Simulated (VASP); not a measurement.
# Si (I4_1/amd) in VASP: G0W0 quasiparticle levels with PBEsol

Aim: the G0W0 quasiparticle levels of Si with PBEsol.

Everything below comes from runs of VASP 6.6.1. Logs are shortened: lines on timing, memory, paths and dates and some standing lists are left out, and cuts for length are marked.

## Step 1: The cell of the first run

It takes space group I4_1/amd (No. 141, tetragonal). The conventional cell has a = 3.888 Å, b = 3.888 Å, c = 5.382 Å, α = 90.00°, β = 90.00°, γ = 90.00°. Within 3.1 Å of Si (site symmetry -4m2) lie 4 Si at 2.36 Å.

## Step 2: G0W0 quasiparticle levels, PBEsol

Contents of POSCAR:

```
Si
1.0
    0.0000000000      2.7494323955      2.6908804370
    2.7494323955      0.0000000000      2.6908804370
    2.7494323955      2.7494323955      0.0000000000
Si
2
Direct
    0.0000000000      0.0000000000      0.0000000000
    0.2500000000      0.2500000000      0.2500000000
```

Contents of INCAR.step1:

```
ALGO = Normal
EDIFF = 1E-8
ENCUT = 500
GGA = PS
ISMEAR = 0
LASPH = True
LCHARG = False
LREAL = False
LWAVE = True
NELM = 60
PREC = Accurate
SIGMA = 0.01
```

Contents of INCAR.step2:

```
ALGO = Exact
EDIFF = 1E-8
ENCUT = 500
GGA = PS
ISMEAR = 0
ISTART = 1
LASPH = True
LCHARG = False
LOPTICS = True
LREAL = False
LWAVE = True
NBANDS = 227
NELM = 1
PREC = Accurate
SIGMA = 0.01
```

Contents of INCAR.step3:

```
ALGO = EVGW0
EDIFF = 1E-8
ENCUT = 500
ENCUTGW = 180.0
GGA = PS
ISMEAR = 0
ISTART = 1
LASPH = True
LCHARG = False
LREAL = False
LWAVE = False
NBANDS = 227
NBANDSGW = 12
NELMGW = 1
NOMEGA = 96
OMEGAMAX = 20
PREC = Accurate
PRECFOCK = Fast
SIGMA = 0.01
```

Contents of KPOINTS:

```
k-points
0
Gamma
  4 4 4
```

Potentials or basis: VASP PAW PBE potentials, release 64 (Si_GW).

Launch:

```bash
> cat potpaw_PBE.64/Si_GW/POTCAR > POTCAR
> cp INCAR.step1 INCAR
> mpirun -np 1 vasp_std > vasp.out
> cp INCAR.step2 INCAR
> mpirun -np 1 vasp_std > vasp.out
> cp INCAR.step3 INCAR
> mpirun -np 1 vasp_std > vasp.out
```

OUTCAR:

```text
EDIFF = 1E-8
   ENCUT = 500
   ENCUTGW = 180.0
   GGA = PS
   ISMEAR = 0
   ISTART = 1
   LASPH = True
   LREAL = False
   NELMGW = 1
   PREC = Accurate
   PRECFOCK = Fast

 ion  position               nearest neighbor table
   1  0.000  0.000  0.000-   2 2.36   2 2.36   2 2.36   2 2.36
   2  0.250  0.250  0.250-   1 2.36   1 2.36   1 2.36   1 2.36

  LATTYP: Found a body centered tetragonal cell.
 ALAT       =     3.8882845825
 C/A-ratio  =     1.3840964466

  Lattice vectors:

 A1 = (   0.0000000000,  -2.7494323955,  -2.6908804370)
 A2 = (   0.0000000000,   2.7494323955,  -2.6908804370)
 A3 = (   2.7494323955,   0.0000000000,   2.6908804370)

Analysis of symmetry for initial positions (statically):
=====================================================================
 Subroutine PRICEL returns:
 Original cell was already a primitive cell.

 Routine SETGRP: Setting up the symmetry group for a
 body centered tetragonal supercell.

 Subroutine GETGRP returns: Found 16 space group operations
 (whereof  8 operations were pure point group operations)
 out of a pool of 16 trial point group operations.

The static configuration has the point symmetry D_2d.
 The point group associated with its full space group is D_4h.

Analysis of symmetry for dynamics (positions and initial velocities):
=====================================================================
 Subroutine PRICEL returns:
 Original cell was already a primitive cell.

 Routine SETGRP: Setting up the symmetry group for a
 body centered tetragonal supercell.

 Subroutine GETGRP returns: Found 16 space group operations
 (whereof  8 operations were pure point group operations)
 out of a pool of 16 trial point group operations.

The dynamic configuration has the point symmetry D_2d.
 The point group associated with its full space group is D_4h.

 Subroutine INISYM returns: Found 16 space group operations
 (whereof  8 operations are pure point group operations),
 and found     1 'primitive' translations

----------------------------------------------------------------------------------------

                                     Primitive cell

  volume of cell :      40.6828

  direct lattice vectors                    reciprocal lattice vectors
     0.000000000  2.749432395  2.690880437    -0.181855717  0.181855717  0.185812789
     2.749432395  0.000000000  2.690880437     0.181855717 -0.181855717  0.185812789
     2.749432395  2.749432395  0.000000000     0.181855717  0.181855717 -0.185812789

  length of vectors
     3.847104889  3.847104889  3.888284583     0.317284409  0.317284409  0.317284409

  position of ions in fractional coordinates (direct lattice)
     0.000000000  0.000000000  0.000000000
     0.250000000  0.250000000  0.250000000

  ion indices of the primitive-cell ions
   primitive index   ion index
                 1           1
                 2           2

----------------------------------------------------------------------------------------

 KPOINTS: k-points

Automatic generation of k-mesh.
 Grid dimensions read from file:
 generate k-points for:    4    4    4

 Generating k-lattice:

  Cartesian coordinates                     Fractional coordinates (reciprocal lattice)
    -0.045463929  0.045463929  0.046453197     0.250000000  0.000000000  0.000000000
     0.045463929 -0.045463929  0.046453197     0.000000000  0.250000000  0.000000000
     0.045463929  0.045463929 -0.046453197     0.000000000  0.000000000  0.250000000

  Length of vectors
     0.079321102  0.079321102  0.079321102

  Shift w.r.t. Gamma in fractional coordinates (k-lattice)
     0.000000000  0.000000000  0.000000000

 Subroutine IBZKPT returns following result:
 ===========================================

 Found     13 irreducible k-points:

 Following reciprocal coordinates:
            Coordinates               Weight
  0.000000  0.000000  0.000000      1.000000
  0.250000 -0.000000  0.000000      8.000000
  0.500000 -0.000000  0.000000      4.000000
  0.250000  0.250000  0.000000      2.000000
  0.500000  0.250000  0.000000      8.000000
 -0.250000  0.250000  0.000000      4.000000
  0.500000  0.500000  0.000000      1.000000
  0.250000  0.000000  0.250000      4.000000
  0.500000  0.000000  0.250000     16.000000
 -0.250000  0.000000  0.250000      8.000000
 -0.250000  0.500000  0.250000      4.000000
  0.500000  0.000000  0.500000      2.000000
 -0.250000  0.250000  0.500000      2.000000
   k-points           NKPTS =     13   k-points in BZ     NKDIM =     64   number of bands    NBANDS=    227
   number of dos      NEDOS =    301   number of ions     NIONS =      2
   total plane-waves  NPLWV =  21952
   dimension x,y,z NGX =    28 NGY =   28 NGZ =   28
   dimension x,y,z NGXF=    56 NGYF=   56 NGZF=   56
   ions per type =               2
   NGX,Y,Z   is equivalent  to a cutoff of  12.10, 12.10, 11.97 a.u.
   NGXF,Y,Z  is equivalent  to a cutoff of  24.20, 24.20, 23.94 a.u.
 SYSTEM =  unknown system
   PREC   = accura    normal or accurate (medium, high low for compatibility)
   ISTART =      1    job   : 0-new  1-cont  2-samecut
   ICHARG =      0    charge: 1-file 2-atom 10-const
   ISPIN  =      1    spin polarized calculation?
   LNONCOLLINEAR =      F non collinear calculations
   LSORBIT =      F    spin-orbit coupling
   LASPH  =      T    aspherical Exc in radial PAW
   ENCUT  =  500.0 eV  36.75 Ry    6.06 a.u.   7.01  7.01  7.09*2*pi/ulx,y,z
   NELM   =     60;   NELMIN=  2; NELMDL=  0     # of ELM steps
   EDIFF  = 0.1E-07   stopping-criterion for ELM
   LREAL  =      F    real-space projection
   EDIFFG = 0.1E-06   stopping-criterion for IOM
   NSW    =      0    number of steps for IOM
   IBRION =     -1    ionic relax: 0-MD 1-quasi-New 2-CG
   NFREE  =      0    steps in history (QN), initial steepest desc. (CG)
   ISIF   =      0    stress and relaxation
   ISYM   =      3    0-nonsym 1-usesym 2-fastsym
   POTIM  = 0.5000    time-step for ionic-motion
   TEBEG  =    0.0;   TEEND  =   0.0 temperature during run
   PSTRESS=    0.0 pullay stress
   NELECT =       8.0000    total number of electrons
   NUPDOWN=      -1.0000    fix difference up-down
   EMIN   =  10.00;   EMAX   =-10.00  energy-range for DOS
   EFERMI =   0.00;   METHOD = LEGACY
   ISMEAR =     0;   SIGMA  =   0.01  broadening in eV -4-tet -1-fermi 0-gaus
   EFERMI_NEDOS =   21; number of points for ismear=-14 and -15
   IALGO  =     38    algorithm
   IMIX   =      4    mixing-type and parameters
     AMIX     =   0.40;   BMIX     =  1.00
     AMIX_MAG =   1.60;   BMIX_MAG =  1.00
  volume/ion in A,a.u.               =      20.34       137.27
  Fermi-wavevector in a.u.,A,eV,Ry     =   0.951995  1.799010 12.330885  0.906294
  Thomas-Fermi vector in A             =   2.080517
   LORBIT       =      0    0 simple, 1 ext, 2 COOP (PROOUT), +10 PAW based schemes
   GGA     = PS    functional components
   LHFCALC =     T    Hartree Fock is set to
   PRECFOCK=fast      Normal, Fast or Accurate (Low or Medium for compatibility)
   ENCUT4O =  -1.0   cutoff for four orbital integrals eV
   NKREDX  =     1    reduce k-point grid by
   NKREDY  =     1    reduce k-point grid by
   NKREDZ  =     1    reduce k-point grid by
   AEXX    =    1.0000 exact exchange contribution
   HFSCREEN=    0.0000 screening length (either q_TF or 0.3 A-1)
   HFSCREENC=   0.0000 screening length for correlation (either q_TF or 0.3 A-1)
   ENCUTFOCK=  -1.0 apply spherical cutoff to Coloumb kernel
   IVDW    =     0    specifies the selected vdW correction
   LEPSILON=     F    determine dielectric tensor
   LRPA    =     F    only Hartree local field effects (RPA)
   LRPAFORCE           =     F    calculate RPA forces
   ENCUTGW             = 180.0    cutoff for response function in eV
   ENCUTGWSOFT         = 144.0    soft cutoff for Coulomb kernel in GW response function in eV
   ENCUTLF             =  -1.0    cutoff for local field effects
   NELMGW              =     1    number of iterations in solving QP/BSE equation
   NELMHF              =     1    number of iterations in the inner HF iteration
   NKREDLFX            =     1    NKREDLFY  =   1   NKREDLFZ  =   1
 non-spin polarized calculation
 Gauss-broadening in eV      SIGMA  =   0.01
  energy-cutoff  :      500.00
  volume of cell :       40.68
 maximum number of plane-waves:      1044
  NGX = 16; NGY = 16; NGZ = 16
   NGX = 13   NGY = 13   NGZ = 15
 maximum number of plane-waves:       241

 QP shifts <psi_nk| G(iteration)W_0 |psi_nk>: iteration 1
 for sc-GW calculations column KS-energies equals QP-energies in previous step
 and V_xc(KS)=  KS-energies - (<T + V_ion + V_H > + <T+V_H+V_ion>^1  + <V_x>^1)

 k-point   1 :       0.0000    0.0000    0.0000
  band No.  KS-energies  QP-energies   sigma(KS)   V_xc(KS)     V^pw_x(r,r')   Z            occupation Imag(sigma)

      1      -6.5783      -7.0358     -11.1006     -10.4380     -17.4010       0.6906       2.0000       1.1346
      2       5.2650       4.6858     -12.1295     -11.3683     -12.9554       0.7609       2.0000       0.0152
      3       5.2650       4.6858     -12.1295     -11.3683     -12.9554       0.7609       2.0000       0.0152
      4       5.4109       4.8330     -12.0919     -11.3317     -12.8847       0.7602       2.0000       0.0132
      5       7.7578       7.8601      -9.9899     -10.1251      -5.5713       0.7574       0.0000      -0.0751
      6       7.8353       7.9362      -9.9812     -10.1143      -5.5465       0.7579       0.0000      -0.0753
      7       7.8353       7.9362      -9.9812     -10.1143      -5.5465       0.7579       0.0000      -0.0753
      8       8.4443       8.6326     -10.8099     -11.0629      -5.8761       0.7442       0.0000      -0.0930
      9      12.7790      12.9251      -9.8025      -9.9949      -4.1967       0.7590       0.0000      -0.2043
     10      12.9450      12.8671      -8.0946      -7.9946      -2.6092       0.7787       0.0000      -0.2792
     11      13.1591      13.3004      -9.8231     -10.0116      -4.1238       0.7492       0.0000      -0.2278
     12      16.1286      16.0079      -8.6028      -8.4436      -2.2401       0.7585       0.0000      -0.5519

 k-point   2 :       0.2500   -0.0000    0.0000
  band No.  KS-energies  QP-energies   sigma(KS)   V_xc(KS)     V^pw_x(r,r')   Z            occupation Imag(sigma)
[... 177 lines left out ...]
      1      -2.3361      -2.8246     -11.6607     -10.9506     -16.0047       0.6878       2.0000       0.4480
      2      -2.3361      -2.8246     -11.6607     -10.9506     -16.0047       0.6878       2.0000       0.4480
      3       1.4503       0.9029     -10.7531     -10.0039     -12.8151       0.7306       2.0000       0.0713
      4       1.4503       0.9029     -10.7531     -10.0039     -12.8151       0.7306       2.0000       0.0713
      5       9.6411       9.6453      -9.6811      -9.6867      -4.8704       0.7556       0.0000      -0.1068
      6       9.6411       9.6453      -9.6811      -9.6867      -4.8704       0.7556       0.0000      -0.1068
      7      10.3829      10.4969     -10.0297     -10.1842      -4.6551       0.7381       0.0000      -0.1521
      8      10.3829      10.4969     -10.0297     -10.1842      -4.6551       0.7381       0.0000      -0.1521
      9      15.4732      15.5186     -10.6458     -10.7083      -3.8995       0.7246       0.0000      -0.5144
     10      15.4732      15.5186     -10.6458     -10.7083      -3.8995       0.7246       0.0000      -0.5144
     11      17.8864      17.9497     -10.3397     -10.4263      -3.3871       0.7311       0.0000      -0.6945
     12      17.8864      17.9497     -10.3397     -10.4263      -3.3871       0.7311       0.0000      -0.6945
```

Run time: 2.4 min. Hardware: 1 thread of Intel Xeon 6975P-C (Granite Rapids), shared host; peak memory 0.58 GiB.

What came out:

```yaml
Quasiparticle_gap: 1.00 eV
Least_direct_quasiparticle_gap: 3.03 eV
Band_gap_of_the_starting_levels_on_the_mesh: 0.39 eV
Least_direct_gap_of_the_starting_levels_on_the_mesh: 2.35 eV
```

Caveat: the k points lie up to 0.50 Å⁻¹ apart; screening cutoff and mesh are small and nothing is extrapolated, so the quasiparticle values aren't converged.

Checking the settings:

The output of the VASP run above holds a warning:

```
Automatic setting of frequency mesh for GW failed. Frequency mesh
properly not suitable for determining QP energies. Consider
increasing number of kpoints.
```

The frequency grid, with NOMEGA = 96 and OMEGAMAX = 20, is too coarse for a Kohn–Sham gap of 0.39 eV. The warning speaks of k-points, but it appears when OMEGAMAX/NOMEGA is more than about half the Kohn–Sham gap, and a denser frequency grid ends it on the same k mesh.

The run was repeated with this line in the INCAR, all else as before:

```
NOMEGA = 192
```

The warning no longer appears. A third run, with NOMEGA = 288, tests whether that is enough.

|  | first run | second run | third run |
| --- | --- | --- | --- |
| quasiparticle gap (eV) | 1.00 | 0.99 | 1.00 |
| least direct quasiparticle gap (eV) | 3.03 | 3.02 | 3.02 |

Here the coarse grid did little harm: the three values of the gap lie within 0.01 eV, and those of the direct gap within 0.01 eV. That could only be known by checking. The k mesh, the bands and the response cutoff are unchanged, so this says nothing about their convergence.

All runs used VASP 6.6.1, the later ones in a build with local bug fixes that don't change this comparison. The second took 184 s on one core of an Intel Xeon 6975P-C, on a shared host.
